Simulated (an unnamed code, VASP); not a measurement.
# Cross-check of TiO2 between VASP and the unnamed code

Wanted: the spread between two codes on one cell, functional and k mesh. The cell is taken from a series of runs on this material, whose earlier steps may have relaxed, scaled, displaced or heated it; both programs get it as it stands.

Program: the unnamed code. Level of theory: plane waves, with VASP 6.6.1 beside it; PBE. Results are calculated unless marked as measured.

## 1. Starting point

The cell holds 3 atoms: 1 Ti and 2 O. Cell: a = 2.882 Å, b = 2.882 Å, c = 28.700 Å, α = 90.0°, β = 90.0°, γ = 120.0°. Vacuum lies along c.

## 2. VASP: zone-centre phonons, PBE, pair 1

Second derivatives magnify differences that forces hide, and they need a tight electronic threshold.

Lines of VASP's logs that name or quote its potential files are left out.

Contents of INCAR:

```
SYSTEM = TiO2
PREC = Accurate
ENCUT = 600
EDIFF = 1E-08
NELM = 120
ISMEAR = 0
SIGMA = 0.01
LREAL = .FALSE.
ALGO = Normal
GGA = PE
NBANDS = 18
LASPH = .TRUE.
LORBIT = 11
LWAVE = .FALSE.
LCHARG = .FALSE.
ISIF = 2
LDIPOL = .TRUE.
IDIPOL = 3
DIPOL = 0.5 0.5 0.348
LVHAR = .TRUE.
IBRION = 8
GGA_COMPAT = .FALSE.
EFERMI = MIDGAP
NELMDL = -8
KPAR = 2
```

Contents of POSCAR:

```
TiO2
1.0
    2.8816503617      0.0000000000      0.0000000000
   -1.4408251808      2.4955824180      0.0000000000
    0.0000000000      0.0000000000     28.7000000000
Ti O
1 2
Direct
    0.3333333333      0.6666666667      0.3484320557
    0.6666666666      0.3333333334      0.3876806237
    0.6666666666      0.3333333334      0.3091834878
```

Contents of KPOINTS:

```
Automatic mesh
0
Gamma
12 12 1
0 0 0
```

PAW data sets: Ti_sv and O (PBE family, release 64).

Launch:

```console
mpirun -np 2 vasp_std
```

Numbers of over 12 decimals in the logs are rounded to 6 here.

The program printed:

```text
[banner, memory and clock lines left out]
running    2 mpi-ranks, on    1 nodes
 distrk:  each k-point on    1 cores,    2 groups
 distr:  one band on    1 cores,    1 groups

 POSCAR found type information on POSCAR TiO
 POSCAR found :  2 types and       3 ions
 LDA part: xc-table for (Slater+PW92), standard interpolation
 POSCAR, INCAR and KPOINTS ok, starting setup
 FFT: planning ... GRIDC
 FFT: planning ... GRID_SOFT
 FFT: planning ... GRID
 WAVECAR not read
 entering main loop
       N       E                     dE             d eps       ncg     rms          rms(c)
DAV:   1     0.246156537100E+03    0.24616E+03   -0.12456E+04   828   0.119E+03
DAV:   2     0.594496155478E+01   -0.24021E+03   -0.23186E+03   938   0.308E+02
DAV:   3    -0.317746427721E+02   -0.37720E+02   -0.37570E+02  1020   0.126E+02
DAV:   4    -0.332647536139E+02   -0.14901E+01   -0.14875E+01   978   0.248E+01
DAV:   5    -0.333550950959E+02   -0.90341E-01   -0.90321E-01  1014   0.445E+00
DAV:   6    -0.333562498177E+02   -0.11547E-02   -0.11547E-02   940   0.611E-01
DAV:   7    -0.333562854637E+02   -0.35646E-04   -0.35646E-04  1032   0.867E-02
DAV:   8    -0.333562857026E+02   -0.23890E-06   -0.23876E-06   934   0.878E-03    0.211E+01
DAV:   9    -0.274693443836E+02    0.58869E+01   -0.64936E+01   856   0.801E+01    0.186E+01
DAV:  10    -0.264969562571E+02    0.97239E+00   -0.43310E+01   826   0.582E+01    0.983E+00
DAV:  11    -0.251573921404E+02    0.13396E+01   -0.36805E+00   800   0.225E+01    0.221E+00
DAV:  12    -0.251415543609E+02    0.15838E-01   -0.40152E-01   958   0.498E+00    0.133E+00
DAV:  13    -0.251516640988E+02   -0.10110E-01   -0.55660E-02   848   0.214E+00    0.768E-01
DAV:  14    -0.251427637888E+02    0.89003E-02   -0.27043E-02   724   0.170E+00    0.212E-01
[...]
DAV:  25    -0.251427718398E+02   -0.16277E-05   -0.60747E-08   896   0.210E-03    0.591E-04
DAV:  26    -0.251427737149E+02   -0.18751E-05   -0.73963E-08   772   0.194E-03    0.149E-04
DAV:  27    -0.251427744381E+02   -0.72321E-06   -0.30343E-08   702   0.132E-03    0.573E-04
DAV:  28    -0.251427745720E+02   -0.13397E-06   -0.16137E-08   560   0.129E-03    0.144E-04
DAV:  29    -0.251427746310E+02   -0.58999E-07   -0.45788E-09   420   0.546E-04    0.838E-05
DAV:  30    -0.251427746466E+02   -0.15527E-07   -0.74308E-10   438   0.313E-04    0.279E-05
DAV:  31    -0.251427746612E+02   -0.14631E-07   -0.10960E-10   434   0.188E-04    0.290E-05
DAV:  32    -0.251427746667E+02   -0.54920E-08    0.12812E-10   444   0.985E-05
   1 F= -.25142775E+02 E0= -.25142775E+02  d E =0.000000E+00
 Linear response reoptimize wavefunctions to high precision
DAV:   1    -0.251427746706E+02   -0.39227E-08    0.15822E-10   496   0.418E-05
DAV:   2    -0.251427746706E+02    0.00000E+00    0.19574E-10   436   0.126E-05
 Linear response DOF=           4
 Linear response progress:
  Degree of freedom:   1/  4
       N       E                     dE             d eps       ncg     rms          rms(c)
RMM:   1    -0.685450113740E+00   -0.68545E+00    0.89163E+00  2752   0.125E+02
RMM:   2    -0.659526594815E+00    0.25924E-01   -0.14685E-01  4379   0.352E+00    0.282E-01
RMM:   3    -0.656634422229E+00    0.28922E-02   -0.24002E-02  5068   0.932E-01    0.154E-01
RMM:   4    -0.655796911372E+00    0.83751E-03   -0.14170E-02  5397   0.479E-01    0.275E-02
RMM:   5    -0.656702472715E+00   -0.90556E-03   -0.25552E-03  5797   0.185E-01    0.241E-02
RMM:   6    -0.657574546968E+00   -0.87207E-03   -0.26459E-04  5425   0.709E-02    0.953E-03
RMM:   7    -0.657915997370E+00   -0.34145E-03   -0.82386E-05  5656   0.374E-02    0.234E-03
RMM:   8    -0.657856843297E+00    0.59154E-04   -0.40961E-05  6130   0.173E-02    0.108E-03
RMM:   9    -0.657817249575E+00    0.39594E-04   -0.82636E-06  5889   0.926E-03    0.207E-03
RMM:  10    -0.657870470741E+00   -0.53221E-04   -0.13186E-05  5533   0.562E-03    0.774E-04
RMM:  11    -0.657896676247E+00   -0.26206E-04   -0.10580E-05  5914   0.343E-03    0.110E-04
RMM:  12    -0.657907467185E+00   -0.10791E-04   -0.10403E-05  6125   0.211E-03    0.178E-04
RMM:  13    -0.657900435971E+00    0.70312E-05   -0.88275E-06  5721   0.144E-03    0.667E-05
RMM:  14    -0.657900702214E+00   -0.26624E-06   -0.69886E-06  6466   0.979E-04    0.723E-05
RMM:  15    -0.657900957055E+00   -0.25484E-06   -0.59005E-06  6342   0.709E-04    0.867E-05
RMM:  16    -0.657901274116E+00   -0.31706E-06   -0.49807E-06  5824   0.562E-04    0.758E-05
 first order change of Fermi-energy  -0.48047E-04
 force on displaced ion       1 direction 1 : -11.939   0.017   0.000
 Linear response progress:
  Degree of freedom:   2/  4
       N       E                     dE             d eps       ncg     rms          rms(c)
RMM:   1    -0.960592211805E+00   -0.96059E+00    0.31724E+00   754   0.124E+02
RMM:   2    -0.977880082498E+00   -0.17288E-01   -0.12934E-01  1109   0.312E+00    0.755E-01
RMM:   3    -0.975762098776E+00    0.21180E-02   -0.67641E-02  1134   0.188E+00    0.128E+00
RMM:   4    -0.952158537521E+00    0.23604E-01   -0.35572E-02  1152   0.110E+00    0.335E-01
RMM:   5    -0.950204000460E+00    0.19545E-02   -0.20860E-02  1204   0.763E-01    0.630E-02
RMM:   6    -0.950318495323E+00   -0.11449E-03   -0.25181E-03  1313   0.191E-01    0.360E-02
RMM:   7    -0.950997783650E+00   -0.67929E-03   -0.75439E-04  1304   0.108E-01    0.168E-02
RMM:   8    -0.951622405149E+00   -0.62462E-03   -0.28403E-04  1298   0.572E-02    0.693E-03
RMM:   9    -0.951839046901E+00   -0.21664E-03   -0.63056E-05  1397   0.262E-02    0.517E-03
RMM:  10    -0.952057360090E+00   -0.21831E-03   -0.26904E-05  1335   0.174E-02    0.296E-03
RMM:  11    -0.952267547112E+00   -0.21019E-03   -0.38153E-05  1327   0.141E-02    0.165E-03
RMM:  12    -0.952269777478E+00   -0.22304E-05   -0.22069E-05  1368   0.778E-03    0.126E-03
RMM:  13    -0.952266573917E+00    0.32036E-05    0.37355E-05  1364   0.456E-03    0.544E-04
RMM:  14    -0.952272371155E+00   -0.57972E-05    0.43506E-07  1392   0.266E-03    0.271E-04
[...]
RMM:  21    -0.952232198752E+00    0.47546E-07    0.20851E-07  1458   0.828E-05    0.212E-06
RMM:  22    -0.952232274834E+00   -0.76082E-07    0.25428E-07  1494   0.471E-05    0.124E-06
RMM:  23    -0.952232384400E+00   -0.10957E-06   -0.12034E-08  1494   0.256E-05    0.701E-07
RMM:  24    -0.952232649866E+00   -0.26547E-06    0.46101E-08  1400   0.176E-05    0.107E-06
RMM:  25    -0.952232735334E+00   -0.85468E-07    0.62523E-08  1452   0.109E-05    0.562E-07
RMM:  26    -0.952232796633E+00   -0.61299E-07    0.13171E-08  1364   0.756E-06    0.347E-07
RMM:  27    -0.952232807113E+00   -0.10480E-07    0.12680E-08  1243   0.525E-06    0.196E-07
RMM:  28    -0.952232809873E+00   -0.27604E-08    0.46780E-09  1016   0.376E-06    0.155E-07
 first order change of Fermi-energy   0.12897E+00
 force on displaced ion       1 direction 3 :   0.000  -0.000 -62.740
 Linear response progress:
  Degree of freedom:   3/  4
       N       E                     dE             d eps       ncg     rms          rms(c)
RMM:   1    -0.366513340862E+00   -0.36651E+00    0.15765E-01  6010   0.383E+00
RMM:   2    -0.353470955264E+00    0.13042E-01   -0.14202E-02  4965   0.960E-01    0.194E-01
RMM:   3    -0.355429139596E+00   -0.19582E-02   -0.34197E-03  5948   0.320E-01    0.104E-01
RMM:   4    -0.357417844585E+00   -0.19887E-02   -0.88963E-04  5794   0.193E-01    0.251E-02
RMM:   5    -0.357693527455E+00   -0.27568E-03   -0.38469E-04  6593   0.862E-02    0.629E-03
RMM:   6    -0.357691155923E+00    0.23715E-05   -0.70655E-05  6617   0.385E-02    0.444E-03
RMM:   7    -0.357681803240E+00    0.93527E-05   -0.15387E-05  6680   0.195E-02    0.337E-03
RMM:   8    -0.357672384297E+00    0.94189E-05   -0.81312E-06  6484   0.113E-02    0.935E-04
RMM:   9    -0.357679141694E+00   -0.67574E-05   -0.37293E-06  6711   0.622E-03    0.298E-04
RMM:  10    -0.357682106032E+00   -0.29643E-05   -0.63427E-07  6804   0.341E-03    0.104E-04
RMM:  11    -0.357682381178E+00   -0.27515E-06   -0.90488E-07  6741   0.192E-03    0.619E-05
RMM:  12    -0.357682163078E+00    0.21810E-06   -0.25983E-07  6798   0.112E-03    0.357E-05
RMM:  13    -0.357681807206E+00    0.35587E-06   -0.14447E-07  6749   0.647E-04    0.171E-05
RMM:  14    -0.357681800052E+00    0.71542E-08   -0.51656E-08  6923   0.382E-04    0.167E-05
 first order change of Fermi-energy  -0.98134E-04
 force on displaced ion       2 direction 1 :  -0.329   0.009   0.003
 Linear response progress:
  Degree of freedom:   4/  4
       N       E                     dE             d eps       ncg     rms          rms(c)
RMM:   1    -0.450273380775E+00   -0.45027E+00   -0.43697E-02  1515   0.503E+00
RMM:   2    -0.397801805640E+00    0.52472E-01   -0.24920E-02  1313   0.114E+00    0.445E-01
RMM:   3    -0.400173232989E+00   -0.23714E-02   -0.15922E-02  1278   0.747E-01    0.485E-01
RMM:   4    -0.396365772747E+00    0.38075E-02   -0.52594E-03  1297   0.463E-01    0.124E-01
RMM:   5    -0.397403418432E+00   -0.10376E-02   -0.10203E-03  1349   0.198E-01    0.247E-02
RMM:   6    -0.397473851578E+00   -0.70433E-04   -0.39427E-04  1480   0.979E-02    0.217E-02
RMM:   7    -0.397463765496E+00    0.10086E-04   -0.59460E-05  1437   0.462E-02    0.101E-02
RMM:   8    -0.397481586227E+00   -0.17821E-04   -0.18317E-05  1652   0.239E-02    0.108E-02
RMM:   9    -0.397525265913E+00   -0.43680E-04   -0.98342E-06  1424   0.217E-02    0.386E-03
RMM:  10    -0.397530100798E+00   -0.48349E-05   -0.10102E-05  1467   0.865E-03    0.105E-03
RMM:  11    -0.397548016789E+00   -0.17916E-04   -0.36471E-06  1454   0.552E-03    0.939E-04
RMM:  12    -0.397555124672E+00   -0.71079E-05    0.49052E-06  1536   0.368E-03    0.314E-04
RMM:  13    -0.397558413220E+00   -0.32885E-05    0.37348E-06  1538   0.233E-03    0.213E-04
RMM:  14    -0.397558394570E+00    0.18650E-07    0.10423E-05  1583   0.129E-03    0.111E-04
RMM:  15    -0.397555299247E+00    0.30953E-05   -0.10949E-07  1526   0.835E-04    0.722E-05
RMM:  16    -0.397552187647E+00    0.31116E-05    0.11856E-06  1549   0.574E-04    0.101E-04
RMM:  17    -0.397550642758E+00    0.15449E-05    0.26111E-06  1567   0.337E-04    0.207E-05
RMM:  18    -0.397549371807E+00    0.12710E-05    0.38486E-08  1608   0.205E-04    0.141E-05
RMM:  19    -0.397548396747E+00    0.97506E-06    0.87637E-07  1489   0.147E-04    0.158E-05
RMM:  20    -0.397548118499E+00    0.27825E-06   -0.48567E-07  1597   0.900E-05    0.421E-06
RMM:  21    -0.397548008776E+00    0.10972E-06    0.38154E-07  1562   0.551E-05    0.261E-06
RMM:  22    -0.397548015235E+00   -0.64591E-08    0.13075E-08  1515   0.375E-05    0.122E-06
 first order change of Fermi-energy  -0.19988E+01
 force on displaced ion       2 direction 3 :   0.000  -0.000 -12.489
 Linear response finished
```

OUTCAR, selected parts (step 2):

```text
ion  position               nearest neighbor table
   1  0.333  0.667  0.348-   3 2.01   3 2.01   3 2.01   2 2.01   2 2.01   2 2.01
   2  0.667  0.333  0.388-   1 2.01   1 2.01   1 2.01
   3  0.667  0.333  0.309-   1 2.01   1 2.01   1 2.01

  LATTYP: Found a hexagonal cell.
 ALAT       =     2.8816503617
 C/A-ratio  =     9.9595705230

 Subroutine GETGRP returns: Found 12 space group operations
 (whereof  6 operations were pure point group operations)

The static configuration has the point symmetry C_3v.
 The point group associated with its full space group is D_3h.

 Found     19 irreducible k-points:

   k-points           NKPTS =     19   k-points in BZ     NKDIM =     19   number of bands    NBANDS=     18

   dimension x,y,z NGX =    24 NGY =   24 NGZ =  240
   dimension x,y,z NGXF=    48 NGYF=   48 NGZF=  480

   ENCUT  =  600.0 eV  44.10 Ry    6.64 a.u.   5.76  5.76 57.32*2*pi/ulx,y,z

   NELECT =      24.0000    total number of electrons

 k-points in reciprocal lattice and weights: Automatic mesh
   0.00000000  0.00000000  0.00000000       0.007
   0.08333333 -0.00000000  0.00000000       0.042
   0.16666667 -0.00000000  0.00000000       0.042
   0.25000000 -0.00000000  0.00000000       0.042
   0.33333333  0.00000000  0.00000000       0.042
   0.41666667 -0.00000000  0.00000000       0.042
   0.50000000 -0.00000000  0.00000000       0.021
   0.08333333  0.08333333  0.00000000       0.042
   0.16666667  0.08333333  0.00000000       0.083
[...]
0.33333333  0.25000000  0.00000000       0.083
   0.33333333  0.33333333  0.00000000       0.014

 dipolmoment           0.000000      0.000000      0.000000 electrons x Angstroem

 average (electrostatic) potential at core
       1 -87.3751       2 -80.6190       3 -80.6190

  Total        0.1383315      0.1383315      0.0747689      0.0000000      0.0000000      0.0000000
  in kB        1.0738328      1.0738328      0.5804123      0.0000000      0.0000000      0.0000000
  external PRESSURE =       0.9093593 kB  Pullay stress =       0.0000000 kB

  energy-cutoff  :      600.00
  volume of cell :      206.39
      direct lattice vectors                 reciprocal lattice vectors
     2.881650362  0.000000000  0.000000000     0.347023363  0.200354032  0.000000000
    -1.440825181  2.495582418  0.000000000     0.000000000  0.400708064  0.000000000
     0.000000000  0.000000000 28.700000000     0.000000000  0.000000000  0.034843206

 POSITION                                       TOTAL-FORCE (eV/Angst)
 -----------------------------------------------------------------------------------
     -0.00000      1.66372     10.00000         0.000000     -0.000000     -0.000000
      1.44083      0.83186     11.12643        -0.000000      0.000000      0.069341
      1.44083      0.83186      8.87357         0.000000      0.000000     -0.069341
 -----------------------------------------------------------------------------------
    total drift:                                0.000001     -0.000001      0.000035

 Eigenvectors and eigenvalues of the dynamical matrix
 ----------------------------------------------------

   1 f  =   21.549491 THz   135.399444 2PiTHz  718.813642 cm-1    89.121493 meV
             X         Y         Z           dx          dy          dz
     -0.000000  1.663722 10.000000     0.000000   -0.000000    0.000000
      1.440825  0.831861 11.126434    -0.000000    0.000000   -0.707107
      1.440825  0.831861  8.873566    -0.000000    0.000000    0.707107

   2 f  =   19.423799 THz   122.043330 2PiTHz  647.908204 cm-1    80.330343 meV
             X         Y         Z           dx          dy          dz
     -0.000000  1.663722 10.000000    -0.000000    0.000000   -0.943250
      1.440825  0.831861 11.126434     0.000000   -0.000000    0.234819
      1.440825  0.831861  8.873566     0.000000   -0.000000    0.234819

   3 f  =   12.309878 THz    77.345247 2PiTHz  410.613346 cm-1    50.909544 meV
             X         Y         Z           dx          dy          dz
     -0.000000  1.663722 10.000000     0.593337    0.223900   -0.000000
      1.440825  0.831861 11.126434    -0.511519   -0.193025    0.000000
      1.440825  0.831861  8.873566    -0.511519   -0.193025    0.000000

   4 f  =   12.309878 THz    77.345247 2PiTHz  410.613346 cm-1    50.909544 meV
             X         Y         Z           dx          dy          dz
     -0.000000  1.663722 10.000000     0.223900   -0.593337   -0.000000
      1.440825  0.831861 11.126434    -0.193025    0.511519    0.000000
      1.440825  0.831861  8.873566    -0.193025    0.511519   -0.000000

   5 f/i=    0.019827 THz     0.124577 2PiTHz    0.661358 cm-1     0.081998 meV
             X         Y         Z           dx          dy          dz
     -0.000000  1.663722 10.000000     0.750068   -0.187663    0.000000
      1.440825  0.831861 11.126434     0.435022   -0.108840   -0.000000
      1.440825  0.831861  8.873566     0.435022   -0.108840   -0.000000

   6 f/i=    0.019827 THz     0.124577 2PiTHz    0.661358 cm-1     0.081998 meV
             X         Y         Z           dx          dy          dz
     -0.000000  1.663722 10.000000     0.187663    0.750068    0.000000
      1.440825  0.831861 11.126434     0.108840    0.435022    0.000000
      1.440825  0.831861  8.873566     0.108840    0.435022   -0.000000

   7 f/i=    8.974643 THz    56.389348 2PiTHz  299.361881 cm-1    37.116126 meV
             X         Y         Z           dx          dy          dz
     -0.000000  1.663722 10.000000     0.000000   -0.000000   -0.000000
      1.440825  0.831861 11.126434    -0.249644    0.661572    0.000000
      1.440825  0.831861  8.873566     0.249644   -0.661572    0.000000

   8 f/i=    8.974643 THz    56.389348 2PiTHz  299.361881 cm-1    37.116126 meV
             X         Y         Z           dx          dy          dz
     -0.000000  1.663722 10.000000    -0.000000   -0.000000   -0.000000
      1.440825  0.831861 11.126434    -0.661572   -0.249644   -0.000000
      1.440825  0.831861  8.873566     0.661572    0.249644   -0.000000

   9 f/i=   11.827529 THz    74.314555 2PiTHz  394.523891 cm-1    48.914706 meV
             X         Y         Z           dx          dy          dz
     -0.000000  1.663722 10.000000    -0.000000   -0.000000   -0.332084
      1.440825  0.831861 11.126434     0.000000    0.000000   -0.666978
      1.440825  0.831861  8.873566    -0.000000   -0.000000   -0.666978

 ELASTIC MODULI CONTR FROM IONIC RELAXATION (kBar)
 Direction    XX          YY          ZZ          XY          YZ          ZX
 --------------------------------------------------------------------------------
 XX         -22.2789    -22.0142   -116.8415     -0.0000      0.0000     -0.0000
 YY         -22.0142    -22.2789   -116.8415     -0.0000      0.0000     -0.0000
 ZZ        -116.8415   -116.8415   -616.4362     -0.0000      0.0000     -0.0000
 XY          -0.0000     -0.0000     -0.0000     -0.1323     -0.0000      0.0000
 YZ           0.0000      0.0000      0.0000     -0.0000     -0.0000      0.0000
 ZX          -0.0000     -0.0000     -0.0000      0.0000     -0.0000      0.0000
 --------------------------------------------------------------------------------

 vacuum level on the upper side and lower side of the slab         1.996         1.996
```

This run has no spin polarisation, so a moment on Ti, if there is one, isn't seen. The gap is read on the k-mesh alone, so it is an upper bound where the band edges lie off the mesh. Energies printed during the response cycles are not total energies of the cell.

## Rerun: the dipole correction in a response run

The input of VASP's phonon run in step 2 combines linear response (IBRION = 8) with the dipole correction (LDIPOL). VASP doesn't warn of that, but in this version the combination can spoil the modes that move atoms along the normal. The modes show it: a free slab can be moved in any direction at no cost, so three of them must be zero, yet only two lie within 10 cm⁻¹ of zero.

The rerun leaves the dipole correction out. Changes to INCAR:

```diff
-LDIPOL = .TRUE.
-IDIPOL = 3
-DIPOL = 0.5 0.5 0.348
-LVHAR = .TRUE.
-KPAR = 2
+KPAR = 4
```

KPAR shares the k points among the ranks. Before and after:

| run | LDIPOL |
| --- | --- |
| first run | on |
| rerun | off |
| finite displacements | on |

The modes in cm⁻¹, with imaginary ones negative and each column sorted, so that a row need not be the same vibration throughout:

| no. | first run | rerun | finite displacements |
| --- | --- | --- | --- |
| 1 | -394.5 | -299.4 | -298.5 |
| 2 | -299.4 | -299.4 | -298.5 |
| 3 | -299.4 | -0.3 | -0.1 |
| 4 | -0.7 | -0.3 | -0.1 |
| 5 | -0.7 | -0.1 | -0.1 |
| 6 | 410.6 | 410.3 | 410.8 |
| 7 | 410.6 | 410.3 | 410.8 |
| 8 | 647.9 | 601.9 | 604.5 |
| 9 | 718.8 | 718.1 | 718.1 |

Finite displacements (IBRION = 6) are an independent check, and do work with the dipole correction. Row by row, the rerun and that check differ by at most 2.7 cm⁻¹. Differences are taken before rounding. The first run was on 2 MPI ranks of Intel Xeon 6975P-C (Granite Rapids), shared host. The new runs used another build of VASP 6.6.1, on 4 MPI ranks of AMD EPYC (Zen 3) in a virtual machine, shared host.

Row by row, the first run and the rerun differ most at no. 1 (-394.5 against -299.4 cm⁻¹), no. 3 (-299.4 against -0.3 cm⁻¹) and no. 8 (647.9 against 601.9 cm⁻¹). These values supersede the first ones. Other numbers and conclusions above still rest on the first settings, and may be off too.

[end of part 1 of 3]

[Lines on the potential files, build, host, timing and source positions are cut from VASP's logs without a mark.]

[Logs are printed without paths, hosts, clocks, repeated set-up lines and the standing remarks that a program may print on its own settings, such as how far it seeks lower states.]

[Hosts, paths, dates, database ids (printed as entryN), source tags and the programs' standing remarks are cut or masked in the printed files.]

[VASP runs that did not converge can be left out without a line of their own.]
